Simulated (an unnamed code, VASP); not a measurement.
# Cross-check of Ta (Ta(100) film of 2 layers) between VASP and the unnamed code

Wanted: the spread between two codes on one cell, functional and k mesh. The cell is taken from a series of runs on this material, whose earlier steps may have relaxed, scaled, displaced or heated it; both programs get it as it stands. Other levels of theory on this material are compared in a session of their own.

Main program and level: unnamed code; plane waves, with VASP 6.6.1 beside it; zone-centre phonons at PBEsol.

**1. Set-up**

The cell holds 2 atoms: 2 Ta. Its edges and angles: a = 2.685 Å, b = 2.685 Å, c = 28.446 Å, α = 90.0°, β = 90.0°, γ = 90.0°. It derives from Ta. Vacuum lies along c.

**2. The unnamed code: zone-centre phonons, PBEsol**

The unnamed code runs on its PAW soft_1 files.

Second derivatives magnify differences that forces hide, and they need a tight electronic threshold.

Contents of input.yaml:

```yaml
crystal:
  lattice:
    - [2.6846159873, 0.0, 0.0]
    - [0.0, 2.6846159873, 0.0]
    - [0.0, 0.0, 28.4459017258]
  atoms:
    - { symbol: Ta, position: [0.0, 0.0, 0.1832942297] }
    - { symbol: Ta, position: [0.5, 0.5, 0.2615853218] }
  periodic: [true, true, false]
kpoints:
  mp_grid: { grid: [6, 6, 1] }
hamiltonian:
  xc: pbesol
  pseudopotentials: { kind: paw, paw: { folder: soft_1 }, xc_functional: pbe }
scf:
  occupations: { method: methfessel_paxton, width: 0.2 }
output:
  eigenvalues: true
phonons:
  method: dfpt
  qmesh: [2, 2, 1]
  temperatures: { t_max: 1000, t_step: 50 }
  qpath:
    path: [[0.0, 0.0, 0.0], [0.0, 0.5, 0.0], [0.5, 0.5, 0.0], [0.0, 0.0, 0.0]]
    npoints: 10
```

On the command line:

```
$ dft run input.yaml --threads 8 --pin off --max-ram 20480MiB --backend cpu --events-out ev --progress --plain --runs-dir out
```

Numbers of over 12 decimals in the logs are rounded to 6 here.

Output:

```text
Warning: crystal.symmetry: narrowed to the stabiliser of the run's FFT grids — unitary ops 16 → 8. A phonons.method: dfpt run fills in the rows of the dynamical matrix that it does not solve by its symmetry operations, which is exact only for operations that map its FFT grids onto themselves: filled in by any other, the frequencies could depend on the order in which like atoms are typed, or, by more than the grids' own error, on where the crystal sits among the grids' points. Excluded: 8 operations. The run can therefore solve more perturbations, solve them on more k-points, or both, and cost more. [rest of the remark cut]
Engine: dft, aarch64-unknown-linux-gnu
Pseudopotentials: kind: paw
Pseudopotential: Ta, paw, valence charge 13, recommended cutoff 420 eV (normal), soft_1/Ta.paw
Functional definition: PBEsol
  exchange = pbesol_x
  correlation = pbesol_c
Crystal: 2 atoms, lattice volume = 205.014 Å³
Basis set: ecut = 420 eV, 4051 PW (Γ), exchange–correlation on 36×36×384 points (8 copies of the dense FFT grid, shifted against one another)
Bands: 17, of which v1, the nominal top of the filled ones, is band 13 counted from 1 (12 counted from 0)
Symmetry: 16 space group operations
k-points: 10 of 36 (irreducible under 8 space group operations)
Non-local potential: Ta, projectors of the file, l = 0: 3, l = 1: 2, l = 2: 2, l = 3: 1
PAW form: soft (Blöchl's): semilocal exchange-correlation on the pseudo side does not see the compensation charge
PAW frozen core: Ta, regenerated for the run's functional, and the local potential with it (the file was generated under x = pbe(κ = 0.804, μ = 0.219515), c = pbe(β = 0.066725))
PAW one-centre angular grid: Ta, 590 points (default); XC on 64 Gauss nodes
Initial density: superposition of atomic densities (neutral atoms: chi_scale 0, normalization atom)
Initial wavefunctions: pseudopotential atomic-orbital guess
Functional: x = pbesol(κ = 0.804, μ = 0.123457), c = pbesol(β = 0.046)
SCF iter   1: F=—  HF=-19613.739815 eV  |F-HF|=—  |Δ(HF+E_count)|=         —  Δρ=2.95e-2  dr2=8.47e0  ethr=3.10e-3  ⟨swp⟩=11.2  Hψ=1464  notcnv=0
preconditioner: auto → LDOS  [metal: Δε(μ)=0.098 eV  Ē_g=4.861 eV  σ=0.200 eV  W_gap=0.38  n_scr=16 (ndim 8)  ℏωp=8.2 eV  f_vac=0.739  D(μ)=4.06/eV (n_scr^D=16)  β→1.0]
SCF iter   2: F=—  HF=-19612.445005 eV  |F-HF|=—  |Δ(HF+E_count)|=    1.29e0  S|Δr|=    0.00e0  Δρ=1.98e-2  dr2=2.61e0  ethr=3.10e-3  ⟨swp⟩=5.2  Hψ=603  notcnv=0  defer=2
SCF iter   3: F=—  HF=-19612.096694 eV  |F-HF|=—  |Δ(HF+E_count)|=   3.48e-1  S|Δr|=    0.00e0  Δρ=4.87e-3  dr2=2.06e-1  ethr=3.10e-3  ⟨swp⟩=3.7  Hψ=454  notcnv=0  defer=2
SCF iter   4: F=—  HF=-19612.064132 eV  |F-HF|=—  |Δ(HF+E_count)|=   3.26e-2  S|Δr|=    0.00e0  Δρ=1.34e-3  dr2=1.62e-2  ethr=7.92e-4  ⟨swp⟩=3.2  Hψ=340  notcnv=0  defer=2
SCF iter   5: F=—  HF=-19612.061405 eV  |F-HF|=—  |Δ(HF+E_count)|=   2.73e-3  S|Δr|=    0.00e0  Δρ=3.96e-4  dr2=4.24e-4  ethr=6.23e-5  ⟨swp⟩=3.1  Hψ=300  notcnv=0  defer=2
SCF iter   6: F=—  HF=-19612.061608 eV  |F-HF|=—  |Δ(HF+E_count)|=   2.03e-4  S|Δr|=    0.00e0  Δρ=1.17e-4  dr2=4.98e-5  ethr=1.63e-6  ⟨swp⟩=4.1  Hψ=385  notcnv=0  defer=2
SCF iter   7: F=—  HF=-19612.061622 eV  |F-HF|=—  |Δ(HF+E_count)|=   1.41e-5  S|Δr|=    0.00e0  Δρ=2.49e-5  dr2=3.11e-6  ethr=1.91e-7  ⟨swp⟩=2.9  Hψ=309  notcnv=0  defer=2
SCF iter   8: F=—  HF=-19612.061617 eV  |F-HF|=—  |Δ(HF+E_count)|=   4.15e-6  S|Δr|=    0.00e0  Δρ=6.62e-6  dr2=6.39e-8  ethr=1.19e-8  ⟨swp⟩=3.6  Hψ=367  notcnv=0  defer=2
SCF iter   9: F=—  HF=-19612.061620 eV  |F-HF|=—  |Δ(HF+E_count)|=   2.16e-6  S|Δr|=    0.00e0  Δρ=1.50e-6  dr2=4.34e-9  ethr=2.46e-10  ⟨swp⟩=3.7  Hψ=379  notcnv=0  defer=2
SCF iter  10: F=—  HF=-19612.061620 eV  |F-HF|=—  |Δ(HF+E_count)|=   1.60e-8  S|Δr|=    0.00e0  Δρ=3.73e-7  dr2=2.73e-10  ethr=1.67e-11  ⟨swp⟩=4.2  Hψ=430  notcnv=0  defer=2
SCF iter  11: F=-19612.061620 eV  HF=-19612.061620 eV  |F-HF|=6.37e-10  |Δ(HF+E_count)|=   4.47e-9  S|Δr|=    0.00e0  Δρ=7.05e-8  dr2=7.96e-12  ethr=1.00e-12  ⟨swp⟩=17.0  Hψ=1810  notcnv=0
SCF 1 converged in 11 iterations: F = -19612.061620 eV  dr2 = 7.96e-12
  greatest PAW one-centre occupation: 0.999 electrons in one spin orbital (limit 2), on the Ta atom at site 1 (counted from 0), in its partial waves of l = 0
NSCF: frozen V_eff on 10 k-points
NSCF: frozen V_eff on 16 k-points
DFPT response loops at q = (0, 0, 0) (fractional): preconditioner auto → none (partly filled bands, converged f_vac=0.744); β = 0.50; Broyden in place of MSR1
NSCF: frozen V_eff on 32 k-points
DFPT response loops at q = (0, -0.5, 0) (fractional): mixed as the last ones told, above
NSCF: frozen V_eff on 32 k-points
DFPT response loops at q = (-0.5, -0.5, 0) (fractional): mixed as the last ones told, above
SCF converged after 11 iterations
Stability not checked: this state was not tested for a lower state beside it, because cold or Methfessel-Paxton smearing, or corrected tetrahedra, fill the levels in a way that the test cannot read (fill_not_monotonic; see scf.lower_state_search)
Free energy (F): -19612.061620 eV
Harris-Foulkes:  -19612.061620 eV  (|F-HF|=6.37e-10)
Internal energy: -19612.052548 eV  (E = F + TS)
E sigma→0 (E₀):  -19612.059352 eV
Entropy (-TS):   -0.009072 eV (-4.536 meV/atom)
Fermi energy:    -4.729248 eV
--- Per-component energies (eV) ---
  E_band       = -826.175646
  E_kinetic    = 789.166961
  E_local      = -49640.780681  (includes V_loc(G=0)·N_el)
  E_nonlocal   = -16.914675
  E_hartree    = 24358.714742
  E_xc         = -636.483121
  E_vxc        = -465.419584  (∫ρ·V_xc dr)
  E_paw        = -16362.492808  (= ΣΔE_a)
  E_vpaw       = -209.657079  (= ΣTr[D̂ρ^β])
  E_aug_tail   = 0.000194  (compensation charges beyond the density's cutoff)
  E_ewald      = 21896.309416
  E_core_change = 0.427426  (= ΣΔE_core)
  E_smearing   = -0.009072  (= −TS)
  E_closure    = -0.000000  (closes the sum)
  Σ components = -19612.061620   (vs F -19612.061620, Δ=0.00e0)
--- Band table (eV; the first three rows and the last of 10) ---
  k-point 0: bands = [... 9 lower, -10.0602, -8.1416, -6.7568, -5.7594, -4.8813, -3.8585, -2.2821, -2.2821]
  k-point 1: bands = [... 9 lower, -9.2558, -7.2776, -6.0699, -5.9499, -4.7290, -4.2906, -2.7793, -2.1116]
  k-point 2: bands = [... 9 lower, -8.4394, -6.6668, -5.9366, -5.1294, -4.6914, -2.4049, -2.2537, -2.0899]
  k-point 9: bands = [... 9 lower, -9.1664, -7.3972, -7.3972, -3.1346, -3.1346, -1.6339, -1.6339, 1.8410]
--- Phonons (Γ-DFPT): 4 representative perturbations + reference (Σ response iterations 18) ---
  ASR residual: 4.959e-5 → 0.000e0 eV/Å²; symmetrization residual: 4.876e-6 eV/Å²
  The last average, over the group as it would stand without the narrowing to the FFT grids, took up to 4.441e-16 eV/Å² of the zone centre's force constants
  ASR residual per site (eV/Å²): 4.96e-5 4.90e-5
  Γ frequencies (cm⁻¹): 0.00 0.00 0.00 61.24 61.24 120.43
--- Phonons (arbitrary-q DFPT): 3 irreducible q on the 2×2×1 mesh ---
  q = [0.0000, 0.0000, 0.0000] (star 1, of the zone-centre solve; hermiticity 2.02e-6, symmetrization 1.02e-12, taken by the last average 4.60e-17): -0.00 0.00 0.00 61.24 61.24 120.43
  q = [0.0000, -0.5000, 0.0000] (star 2, 6 solved perturbations on 16 of 36 k-point pairs; hermiticity 3.22e-6, symmetrization 1.32e-9, taken by the last average 4.54e-9): -53.85 -53.85 78.90 78.90 208.12 208.12
  q = [-0.5000, -0.5000, 0.0000] (star 1, 4 solved perturbations in 52 linear systems a pass and spin channel, the states on 16 of 36 k-point pairs; hermiticity 2.76e-7, symmetrization 3.39e-9, taken by the last average 2.31e-8): 139.92 139.92 202.82 202.82 211.91 211.91
  sum rule: each row above includes the acoustic sum rule's correction from the zone centre's row sums; it moved no ω² by more than (0.27 cm⁻¹)²
  mesh force constants: q→R imaginary residual 5.68e-18; ASR residual 4.959e-5 → 0.000e0 eV/Å²; symmetrization residual 1.066e-14 eV/Å²
  interpolated dispersion: 31 rows × 6 modes
  density of states and harmonic sums: on the 24×24×1 q-mesh, interpolated from the force constants of a 2×2×1 supercell (no non-analytic term)
  largest difference from the sums on the solved wave vectors: F 3.04e-1 eV, S 4.27e-4 and C_V 1.23e-4 eV/K
  zero-point energy: 0.043866 eV/cell   skipped modes (ω ≤ 0): 37, of them read as no rigid motion or as one in doubt: 34 (3.194e-1 modes/cell left out, lowest -55.36 cm⁻¹)   left out of the sums: 5.41e-2 of the cell's modes: C_V's classical limit lies that fraction below 3 k_B per atom; for a crystal, a wire or a layer, F and S can be off by more, and a phonons.interpolated_qmesh denser along its periods is the remedy for the sampling
```

The job ended after 12 s (8 threads of Arm Neoverse V2, shared host; peak memory 0.76 GiB).

(Part 1 of 2 ends here.)

[Lines on the potential files, build, host, timing and source positions are cut from VASP's logs without a mark.]

[Logs are printed without paths, hosts, clocks, repeated set-up lines and the standing remarks that a program may print on its own settings, such as how far it seeks lower states.]

[Hosts, paths, dates, database ids (printed as entryN), source tags and the programs' standing remarks are cut or masked in the printed files.]
